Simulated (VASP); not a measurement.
Ti:

```
Ti
1.0
     4.13000    0.00000    0.00000
     0.00000    4.13000    0.00000
     0.00000    0.00000    4.13000
Ti
4
Direct
  0.00000 0.00000 0.00000
  0.00000 0.50000 0.50000
  0.50000 0.00000 0.50000
  0.50000 0.50000 0.00000
```

This isn't the form of Ti at room conditions, which is hcp.

```yaml
Program: VASP 6.6.1
Task: relaxation of cell and atoms
Functional: PBEsol
Potentials_or_basis: VASP PAW PBE potentials, release 64 (Ti_sv)
Cutoff: 500 eV
k_mesh: 4 × 4 × 4
Occupations: methfessel-paxton, width 0.05 eV
Spin: no spin polarisation
```

At the start: pressure -5.5 GPa; volume 17.61 Å³/atom.

Task: Where does the relaxation end?

Result: Over 3 steps the energy falls by 16.7 meV/atom and the volume is 16.66 Å³/atom (-5.4 %); space group Fm-3m (No. 225, to 0.1 Å) before and after.

The path:
```
step  energy change (eV)  largest force (eV/Å)  pressure (GPa)  volume (Å³)
   1              0.0000                0.0000           -5.50        70.44
   2             -0.0434                0.0000            3.56        64.46
   3             -0.0667                0.0000           -0.03        66.64
```

Final structure:
```
CELL_PARAMETERS angstrom
4.05430 0.00000 0.00000
0.00000 4.05430 0.00000
0.00000 0.00000 4.05430
ATOMIC_POSITIONS crystal
Ti 0.00000 0.00000 0.00000
Ti 0.00000 0.50000 0.50000
Ti 0.50000 0.00000 0.50000
Ti 0.50000 0.50000 0.00000
```

Caveat: the k points lie up to 0.39 Å⁻¹ apart in the final cell; the highest band isn't always empty, so the run may have too few bands; the PAW data sets were made with another functional, which shifts forces and pressure a little.

The PBEsol cell relaxation behind this (4 atoms in its input) took 2.4 min on one MPI rank of Intel Xeon 8481C. The command was `mpirun -np 1 vasp_std > vasp.out`. The host was shared with other jobs, which can slow a run.

A closer look at the VASP input:

The output of the VASP run above holds a warning:

```
Your highest band is occupied at some k-points! Unless you are
performing a calculation for an insulator or semiconductor, without
unoccupied bands, you have included TOO FEW BANDS!! Please increase
the parameter NBANDS in file INCAR to ensure that the highest band
is unoccupied at all k-points. It is always recommended to include
a few unoccupied bands to accelerate the convergence of
molecular-dynamics runs (even for insulators or semiconductors),
since the presence of unoccupied bands improves wavefunction
prediction and helps to suppress 'band-crossings'.
```

With 28 bands the highest one wasn't always empty. A run without an empty band can't tell whether further states should be occupied, and if they should, its results are off.

So the calculation was run again with this line in the INCAR, and nothing else changed:

```
NBANDS = 40
```

The warning no longer appears.

|  | first run | second run |
| --- | --- | --- |
| relaxed volume per atom (Å³) | 16.66 | 16.66 |
| relaxed length of the first cell vector (Å) | 4.054 | 4.054 |

Here the values hardly move, which could only be known by checking.

Both runs used VASP 6.6.1, the later one in a build with local bug fixes. The second took 52 s on one core of an Intel Xeon Platinum 8259CL, on a shared host.
